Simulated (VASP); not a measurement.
# Converging a slab model of Os(0001), part 3 of 5

Wanted: the error that each setting leaves in the work function or ionisation potential of Os(0001).

VASP 6.6.1, plane waves and PAW; the level of theory is named at each step.

So far, highest filled level below the vacuum (eV): step 2 (the base run) 5.51; step 3 (another mesh, mesh points along a 3, k-mesh 3×3×1) 5.44.

## (7) Another vacuum, vacuum width 5

Level of this step: PBEsol; plane waves and PAW (Os) (VASP).

Too little vacuum lets the faces of neighbouring images overlap, and too much only costs plane waves.

Input file INCAR:

```
SYSTEM = Os
PREC = Normal
ENCUT = 350
EDIFF = 1E-06
NELM = 120
ISMEAR = 1
SIGMA = 0.1
LREAL = .FALSE.
ALGO = Normal
GGA = PS
NBANDS = 35
LORBIT = 11
LWAVE = .FALSE.
LCHARG = .FALSE.
KPAR = 4
IDIPOL = 3
LDIPOL = .TRUE.
DIPOL = 0.5 0.5 0.5
LVHAR = .TRUE.
LVACPOTAV = .TRUE.
```

Input file POSCAR:

```
Os
1.0
    2.7400000000      0.0000000000      0.0000000000
    1.3700000000      2.3729096064      0.0000000000
    0.0000000000      0.0000000000     17.9793800000
Os
7
Direct
    0.0000000000      0.0000000000      0.1390481763
    0.6666666667      0.6666666667      0.2593654509
    0.0000000000      0.0000000000      0.3796827254
    0.6666666667      0.6666666667      0.5000000000
    0.0000000000      0.0000000000      0.6203172746
    0.6666666667      0.6666666667      0.7406345491
    0.0000000000      0.0000000000      0.8609518237
```

Input file KPOINTS:

```
Automatic mesh
0
Gamma
12 12 1
0 0 0
```

PAW data sets: Os (PBE family, release 64).

On the command line:

```console
$ mpirun -np 4 vasp_std
```

The program printed:

```text
[... set-up lines as in an earlier step ...]
 entering main loop
       N       E                     dE             d eps       ncg     rms          rms(c)
DAV:   1     0.295116531605E+03    0.29512E+03   -0.20878E+04  1338   0.110E+03
DAV:   2    -0.547393008105E+02   -0.34986E+03   -0.33343E+03  1446   0.433E+02
DAV:   3    -0.866025388753E+02   -0.31863E+02   -0.30193E+02  1950   0.897E+01
[... 4 lines left out ...]
DAV:   8    -0.823964505402E+02    0.31976E+02   -0.96757E+01  2494   0.481E+01    0.507E+00
DAV:   9    -0.827248750511E+02   -0.32842E+00   -0.14558E+01  2073   0.160E+01    0.130E+00
DAV:  10    -0.828495661637E+02   -0.12469E+00   -0.14720E+00  1881   0.731E+00    0.160E+00
[... 3 lines left out ...]
DAV:  14    -0.828534609625E+02    0.31229E-03   -0.61929E-03  2169   0.515E-01    0.578E-01
DAV:  15    -0.828530368716E+02    0.42409E-03   -0.15354E-03  2156   0.276E-01    0.427E-01
DAV:  16    -0.828526534139E+02    0.38346E-03   -0.88421E-04  2332   0.180E-01    0.275E-01
DAV:  17    -0.828525990712E+02    0.54343E-04   -0.12279E-04  1921   0.661E-02    0.230E-01
DAV:  18    -0.828525726489E+02    0.26422E-04   -0.21033E-05  1822   0.283E-02    0.201E-01
DAV:  19    -0.828525134740E+02    0.59175E-04   -0.11716E-04  2276   0.658E-02    0.113E-01
DAV:  20    -0.828525048698E+02    0.86043E-05   -0.33140E-05  1595   0.379E-02    0.466E-02
DAV:  21    -0.828525041995E+02    0.67022E-06   -0.46567E-06  1361   0.112E-02
 -----------------------------------------------------------------------------
|                                                                             |
|           W    W    AA    RRRRR   N    N  II  N    N   GGGG   !!!           |
|           W    W   A  A   R    R  NN   N  II  NN   N  G    G  !!!           |
|           W    W  A    A  R    R  N N  N  II  N N  N  G       !!!           |
|           W WW W  AAAAAA  RRRRR   N  N N  II  N  N N  G  GGG   !            |
|           WW  WW  A    A  R   R   N   NN  II  N   NN  G    G                |
|           W    W  A    A  R    R  N    N  II  N    N   GGGG   !!!           |
|                                                                             |
|     The minimum charge density times volume of the cell along the axis      |
|     of the dipole correction is larger 1E-1, which could mean that your     |
|     workfunction is not accurate as there is no field free region in        |
|     your cell. Please consider either increasing the size of your cell      |
|     along the dipole correction (vacuum dimension) or perhaps               |
|     increasing the precision of your calculation.                           |
|                                                                             |
 -----------------------------------------------------------------------------

 [... a notice as in an earlier step ...]

   1 F= -.82852504E+02 E0= -.82850777E+02  d E =-.518291E-02
 -----------------------------------------------------------------------------
|                                                                             |
|           W    W    AA    RRRRR   N    N  II  N    N   GGGG   !!!           |
|           W    W   A  A   R    R  NN   N  II  NN   N  G    G  !!!           |
|           W    W  A    A  R    R  N N  N  II  N N  N  G       !!!           |
|           W WW W  AAAAAA  RRRRR   N  N N  II  N  N N  G  GGG   !            |
|           WW  WW  A    A  R   R   N   NN  II  N   NN  G    G                |
|           W    W  A    A  R    R  N    N  II  N    N   GGGG   !!!           |
|                                                                             |
|     The minimum charge density times volume of the cell along the axis      |
|     of the dipole correction is larger 1E-1, which could mean that your     |
|     workfunction is not accurate as there is no field free region in        |
|     your cell. Please consider either increasing the size of your cell      |
|     along the dipole correction (vacuum dimension) or perhaps               |
|     increasing the precision of your calculation.                           |
|                                                                             |
 -----------------------------------------------------------------------------

 [... a notice as in an earlier step ...]
```

Run time: 17 s. Hardware: 4 MPI ranks of Intel Xeon Platinum 8488C (Sapphire Rapids), shared host; peak memory 0.61 GiB.

OUTCAR, selected parts (step 7):

```text
   ENCUT  =  350.0 eV  25.72 Ry    5.07 a.u.   4.18  4.18 27.43*2*pi/ulx,y,z

   NELECT =      56.0000    total number of electrons

 E-fermi :   6.9227

 k-point     1 :       0.0000    0.0000    0.0000
  band No.  band energies     occupation
    ...
     28       5.6894      2.00000
     29       5.6894      2.00000
     30       6.3377      2.00000
     31       6.3735      2.00000
     32       6.3735      2.00000
     33       7.1601     -0.00399
     34       7.1601     -0.00399
     35       7.7579     -0.00000

  Total       -9.6015458     -9.6015458     -7.4237076     -0.0000000      0.0000000      0.0000000
  in kB     -131.5967831   -131.5967831   -101.7477874     -0.0000000      0.0000000      0.0000000
  external PRESSURE =    -121.6471179 kB  Pullay stress =       0.0000000 kB

 POSITION                                       TOTAL-FORCE (eV/Angst)
 -----------------------------------------------------------------------------------
      0.00000      0.00000      2.50000        -0.000000     -0.000000      1.101547
      2.74000      1.58194      4.66323         0.000000      0.000000     -0.761585
      0.00000      0.00000      6.82646         0.000000      0.000000     -0.449853
      2.74000      1.58194      8.98969        -0.000000     -0.000000      0.000000
      0.00000      0.00000     11.15292         0.000000      0.000000      0.449853
      2.74000      1.58194     13.31615         0.000000      0.000000      0.761585
      0.00000      0.00000     15.47938        -0.000000     -0.000000     -1.101547
 -----------------------------------------------------------------------------------
    total drift:                                0.000000      0.000000      0.000000

  FREE ENERGIE OF THE ION-ELECTRON SYSTEM (eV)
  ---------------------------------------------------
  free  energy   TOTEN  =       -82.8525041995 eV

  energy  without entropy=      -82.8473212891  energy(sigma->0) =      -82.85077656

[... 3 parts as in an earlier step ...]

[... 14 further parts left out ...]
```

Numbers from this step:

| Quantity | Value |
| --- | --- |
| electronic cycles | 21 |
| free energy (TOTEN) | -82.8525 eV |
| energy at zero smearing | -82.8508 eV |
| Fermi energy | 6.923 eV |

Force by atom:

| atom | x (eV/Å) | y (eV/Å) | z (eV/Å) | size |
| --- | --- | --- | --- | --- |
| Os1 | 0.00 | 0.00 | 1.10 | 1.10 |
| Os2 | 0.00 | 0.00 | -0.76 | 0.76 |
| Os3 | 0.00 | 0.00 | -0.45 | 0.45 |
| Os4 | 0.00 | 0.00 | 0.00 | 0.00 |
| Os5 | 0.00 | 0.00 | 0.45 | 0.45 |
| Os6 | 0.00 | 0.00 | 0.76 | 0.76 |
| Os7 | 0.00 | 0.00 | -1.10 | 1.10 |

The program found no flat vacuum in this gap and printed no vacuum level, so no level below the vacuum can be given.

## (8) Another vacuum, vacuum width 8

INCAR is that of step 7.

Input file POSCAR:

```
Os
1.0
    2.7400000000      0.0000000000      0.0000000000
    1.3700000000      2.3729096064      0.0000000000
    0.0000000000      0.0000000000     20.9793800000
Os
7
Direct
    0.0000000000      0.0000000000      0.1906634038
    0.6666666667      0.6666666667      0.2937756025
    0.0000000000      0.0000000000      0.3968878013
    0.6666666667      0.6666666667      0.5000000000
    0.0000000000      0.0000000000      0.6031121987
    0.6666666667      0.6666666667      0.7062243975
    0.0000000000      0.0000000000      0.8093365962
```

KPOINTS is that of step 7.

On the command line:

```console
$ mpirun -np 4 vasp_std
```

The program printed:

```text
[... set-up lines as in an earlier step ...]
 entering main loop
       N       E                     dE             d eps       ncg     rms          rms(c)
DAV:   1     0.311068298926E+03    0.31107E+03   -0.20930E+04  1330   0.108E+03
DAV:   2    -0.504981168787E+02   -0.36157E+03   -0.34555E+03  1461   0.426E+02
DAV:   3    -0.860677239134E+02   -0.35570E+02   -0.33854E+02  1915   0.937E+01
DAV:   4    -0.882997023855E+02   -0.22320E+01   -0.21509E+01  1902   0.230E+01
[...]
DAV:  20    -0.828181279470E+02    0.16180E-04   -0.53124E-05  1776   0.460E-02    0.828E-02
DAV:  21    -0.828181071987E+02    0.20748E-04   -0.78498E-05  2212   0.546E-02    0.287E-02
DAV:  22    -0.828181077032E+02   -0.50444E-06   -0.96190E-06  1459   0.208E-02
 [... a notice as in an earlier step ...]

   1 F= -.82818108E+02 E0= -.82818207E+02  d E =0.297790E-03
 [... a notice as in an earlier step ...]
```

The job ended after 19 s (4 MPI ranks; peak memory 0.65 GiB).

From OUTCAR (step 8):

```text
  Total       -9.5906417     -9.5906417     -7.2761507      0.0000000      0.0000000      0.0000000
  in kB     -112.6506867   -112.6506867    -85.4649140      0.0000000      0.0000000      0.0000000
  external PRESSURE =    -103.5887625 kB  Pullay stress =       0.0000000 kB

 POSITION                                       TOTAL-FORCE (eV/Angst)
 -----------------------------------------------------------------------------------
      0.00000      0.00000      4.00000         0.000000     -0.000000      1.164075
      2.74000      1.58194      6.16323        -0.000000     -0.000000     -0.756079
      0.00000      0.00000      8.32646        -0.000000      0.000000     -0.423714
      2.74000      1.58194     10.48969         0.000000     -0.000000      0.000000
      0.00000      0.00000     12.65292         0.000000      0.000000      0.423714
      2.74000      1.58194     14.81615        -0.000000     -0.000000      0.756079
      0.00000      0.00000     16.97938         0.000000     -0.000000     -1.164075
 -----------------------------------------------------------------------------------
    total drift:                               -0.000000     -0.000000      0.000000

  FREE ENERGIE OF THE ION-ELECTRON SYSTEM (eV)
  ---------------------------------------------------
  free  energy   TOTEN  =       -82.8181077032 eV

  energy  without entropy=      -82.8184054932  energy(sigma->0) =      -82.81820697

[... 1 part as in an earlier step ...]

[... 2 further parts left out ...]
[key lines of the parts left out:]
E-fermi :   5.1823
```

The program found no flat vacuum in this gap and printed no vacuum level, so no level below the vacuum can be given.

## (9) Another vacuum, vacuum width 24

INCAR is that of step 8.

Input file POSCAR:

```
Os
1.0
    2.7400000000      0.0000000000      0.0000000000
    1.3700000000      2.3729096064      0.0000000000
    0.0000000000      0.0000000000     36.9793800000
Os
7
Direct
    0.0000000000      0.0000000000      0.3245051702
    0.6666666667      0.6666666667      0.3830034468
    0.0000000000      0.0000000000      0.4415017234
    0.6666666667      0.6666666667      0.5000000000
    0.0000000000      0.0000000000      0.5584982766
    0.6666666667      0.6666666667      0.6169965532
    0.0000000000      0.0000000000      0.6754948298
```

KPOINTS is that of step 8.

On the command line:

```console
$ mpirun -np 4 vasp_std
```

The program printed:

```text
[... set-up lines as in an earlier step ...]
 entering main loop
       N       E                     dE             d eps       ncg     rms          rms(c)
DAV:   1     0.333626445374E+03    0.33363E+03   -0.19595E+04  1346   0.100E+03
DAV:   2    -0.447163998998E+02   -0.37834E+03   -0.35693E+03  1582   0.373E+02
DAV:   3    -0.843372959999E+02   -0.39621E+02   -0.36509E+02  1698   0.983E+01
DAV:   4    -0.881307190084E+02   -0.37934E+01   -0.33907E+01  1942   0.254E+01
[...]
DAV:  28    -0.828167414856E+02   -0.38439E-05   -0.30582E-07   780   0.268E-03    0.321E-03
DAV:  29    -0.828167428535E+02   -0.13680E-05   -0.99974E-08   755   0.211E-03    0.322E-03
DAV:  30    -0.828167431485E+02   -0.29493E-06   -0.39355E-08   755   0.107E-03
 [... a notice as in an earlier step ...]

   1 F= -.82816743E+02 E0= -.82816842E+02  d E =0.297816E-03
```

It took 44 s on 4 MPI ranks; peak memory 0.89 GiB.

Parts of OUTCAR (step 9):

```text
  Total       -9.5842268     -9.5842268     -7.2730142      0.0000000     -0.0000000      0.0000000
  in kB      -63.8669653    -63.8669653    -48.4656048      0.0000000     -0.0000000      0.0000000
  external PRESSURE =     -58.7331785 kB  Pullay stress =       0.0000000 kB

 POSITION                                       TOTAL-FORCE (eV/Angst)
 -----------------------------------------------------------------------------------
      0.00000      0.00000     12.00000         0.000000      0.000000      1.166952
      2.74000      1.58194     14.16323         0.000000      0.000000     -0.756958
      0.00000      0.00000     16.32646         0.000000     -0.000000     -0.423890
      2.74000      1.58194     18.48969        -0.000000      0.000000      0.000000
      0.00000      0.00000     20.65292        -0.000000     -0.000000      0.423890
      2.74000      1.58194     22.81615         0.000000      0.000000      0.756958
      0.00000      0.00000     24.97938         0.000000      0.000000     -1.166952
 -----------------------------------------------------------------------------------
    total drift:                                0.000000      0.000000      0.000000

  FREE ENERGIE OF THE ION-ELECTRON SYSTEM (eV)
  ---------------------------------------------------
  free  energy   TOTEN  =       -82.8167431485 eV

  energy  without entropy=      -82.8170409642  energy(sigma->0) =      -82.81684242

[... 1 part as in an earlier step ...]

[... 2 further parts left out ...]
[key lines of the parts left out:]
E-fermi :   0.5527
```

Against the base run its depth below the vacuum changes by +0.01 eV and the energy by -0.1 meV an atom.

## (10) Side by side

Times are for 4 MPI ranks of Intel Xeon Platinum 8488C (Sapphire Rapids), shared host. Results by setting:

| no. | vacuum width | electronic cycles | free energy (TOTEN) less the lowest (eV) | time | memory (GiB) |
| --- | --- | --- | --- | --- | --- |
| 1 | 5 | 21 | 0 | 17 s | 0.61 |
| 2 | 8 | 22 | 0.03440 | 19 s | 0.65 |
| 3 | 24 | 30 | 0.03576 | 44 s | 0.89 |

## (11) A lower cutoff, ENCUT 210

A lower cutoff is cheaper, and the test is whether a potential difference survives it better than the total energy.

INCAR: that of step 9 with these lines changed.

```diff
@@ -2,3 +2,3 @@
 PREC = Normal
-ENCUT = 350
+ENCUT = 210
 EDIFF = 1E-06
```

Input file POSCAR:

```
Os
1.0
    2.7400000000      0.0000000000      0.0000000000
    1.3700000000      2.3729096064      0.0000000000
    0.0000000000      0.0000000000     30.9793800000
Os
7
Direct
    0.0000000000      0.0000000000      0.2905158205
    0.6666666667      0.6666666667      0.3603438803
    0.0000000000      0.0000000000      0.4301719402
    0.6666666667      0.6666666667      0.5000000000
    0.0000000000      0.0000000000      0.5698280598
    0.6666666667      0.6666666667      0.6396561197
    0.0000000000      0.0000000000      0.7094841795
```

KPOINTS is that of step 9.

On the command line:

```console
$ mpirun -np 4 vasp_std
```

The program printed:

```text
[... set-up lines as in an earlier step ...]
 entering main loop
       N       E                     dE             d eps       ncg     rms          rms(c)
DAV:   1     0.167643354605E+03    0.16764E+03   -0.15905E+04  1500   0.675E+02
DAV:   2    -0.698512674240E+02   -0.23749E+03   -0.22789E+03  1709   0.217E+02
DAV:   3    -0.873676990016E+02   -0.17516E+02   -0.16778E+02  1773   0.547E+01
DAV:   4    -0.884310811299E+02   -0.10634E+01   -0.10327E+01  1996   0.116E+01
[...]
DAV:  21    -0.827565965778E+02   -0.18761E-04   -0.12117E-05  1649   0.134E-02    0.121E-02
DAV:  22    -0.827565999854E+02   -0.34076E-05   -0.90770E-07   864   0.500E-03    0.109E-02
DAV:  23    -0.827566006884E+02   -0.70299E-06   -0.33696E-07   755   0.295E-03
 [... a notice as in an earlier step ...]

   1 F= -.82756601E+02 E0= -.82756700E+02  d E =0.298219E-03
 [... a notice as in an earlier step ...]
```

It took 13 s on 4 MPI ranks; peak memory 0.62 GiB.

OUTCAR, selected parts (step 11):

```text
  Total      -15.7774336    -15.7774336    -13.5647556     -0.0000000     -0.0000000      0.0000000
  in kB     -125.4996353   -125.4996353   -107.8991631     -0.0000000     -0.0000000      0.0000000
  external PRESSURE =    -119.6328112 kB  Pullay stress =       0.0000000 kB

 POSITION                                       TOTAL-FORCE (eV/Angst)
 -----------------------------------------------------------------------------------
      0.00000      0.00000      9.00000         0.000000      0.000000      1.124367
      2.74000      1.58194     11.16323        -0.000000     -0.000000     -0.793253
      0.00000      0.00000     13.32646        -0.000000      0.000000     -0.435510
      2.74000      1.58194     15.48969        -0.000000      0.000000      0.000000
      0.00000      0.00000     17.65292         0.000000     -0.000000      0.435510
      2.74000      1.58194     19.81615        -0.000000     -0.000000      0.793253
      0.00000      0.00000     21.97938         0.000000     -0.000000     -1.124367
 -----------------------------------------------------------------------------------
    total drift:                                0.000011      0.000006     -0.000002

  FREE ENERGIE OF THE ION-ELECTRON SYSTEM (eV)
  ---------------------------------------------------
  free  energy   TOTEN  =       -82.7566006884 eV

  energy  without entropy=      -82.7568989078  energy(sigma->0) =      -82.75670009

[... 1 part as in an earlier step ...]

[... 2 further parts left out ...]
[key lines of the parts left out:]
E-fermi :   1.7287
```

This step gave:

| Quantity | Value |
| --- | --- |
| electronic cycles | 23 |
| free energy (TOTEN) | -82.7566 eV |
| energy at zero smearing | -82.7567 eV |
| Fermi energy | 1.729 eV |
| highest filled level below the vacuum | 5.535 eV |

Against the base run its depth below the vacuum changes by +0.02 eV and the energy by +8.5 meV an atom. The program printed no vacuum level, so the number is read from the planar average a third of the way across the gap.

## Rerun: too few bands and LASPH was left off

The run discussed here is shown in an earlier part, not in this one.

The log of the single point of Os at PBEsol with a 3×3×1 mesh has this warning:

```text
|     Your highest band is occupied at some k-points! Unless you are          |
|     performing a calculation for an insulator or semiconductor, without     |
|     unoccupied bands, you have included TOO FEW BANDS!! Please increase     |
|     the parameter NBANDS in file INCAR to ensure that the highest band      |
|     is unoccupied at all k-points. It is always recommended to include      |
|     a few unoccupied bands to accelerate the convergence of                 |
|     molecular-dynamics runs (even for insulators or semiconductors),        |
|     since the presence of unoccupied bands improves wavefunction            |
|     prediction and helps to suppress 'band-crossings'.                      |
```

With 35 bands, the top one holds electrons at some k points. With no empty band above it, the run can't tell whether further states should hold some too. If they should, the Fermi level and all that follows from it are off.

The input of the same run doesn't set LASPH, which is off by default. Inside the PAW spheres, exchange and correlation then miss part of what the density's non-spherical shape contributes. That usually matters most for d and f shells, such as those of Os, and VASP doesn't warn of it.

The log of the same run has this warning:

```text
|     Did not find any points to average over, which means that no vacuum     |
|     field-free region was found. Please increase the size of  your cell     |
|     in the dimension of the dipole correction to obtain accurate            |
|     workfunction values.                                                    |
```

Levels are measured from the potential in the vacuum, so it has to be flat there. Widening the vacuum shows whether it was wide enough.

The rerun has more bands, turns LASPH on and has 16 Å more vacuum, with the slab unchanged. Changes to INCAR:

```diff
-NBANDS = 35
+NBANDS = 56
+LASPH = .TRUE.
```

The runs side by side:

| run | bands | LASPH | cell height (Å) | work function, upper face (eV) | wall time |
| --- | --- | --- | --- | --- | --- |
| first run | 35 | off | 31.0 | 5.443 | 11 s |
| the same again | 35 | off | 31.0 | 5.443 | 16 s |
| test | 48 | on | 39.0 | 5.445 | 16 s |
| rerun | 56 | on | 47.0 | 5.446 | 27 s |

The last step of the series changes these results by at most 0.002 eV, which is about how well the rerun is converged in these settings. The warning on the bands is gone from the rerun's log. The rerun's log still has the warning on the vacuum. The first run was on 4 MPI ranks of Intel Xeon Platinum 8488C (Sapphire Rapids), shared host. The new runs used another build of VASP 6.6.1, on 4 MPI ranks of AMD EPYC (Zen 3) in a virtual machine, shared host.

The work function at the upper face goes from 5.443 to 5.446 eV (+0.1 %). The other numbers above are still those of the first settings.

(Part 3 of 5 ends here.)

[Lines on the potential files, build, host, timing and source positions are cut from VASP's logs without a mark.]

[Logs are printed without paths, hosts, clocks, repeated set-up lines and the standing remarks that a program may print on its own settings, such as how far it seeks lower states.]

[Hosts, paths, dates, database ids (printed as entryN), source tags and the programs' standing remarks are cut or masked in the printed files.]

[Runs that stopped without an error message from VASP are left out.]

[In band tables of VASP the shares of atoms and orbitals are scaled to a sum of 1 inside the atoms' spheres.]
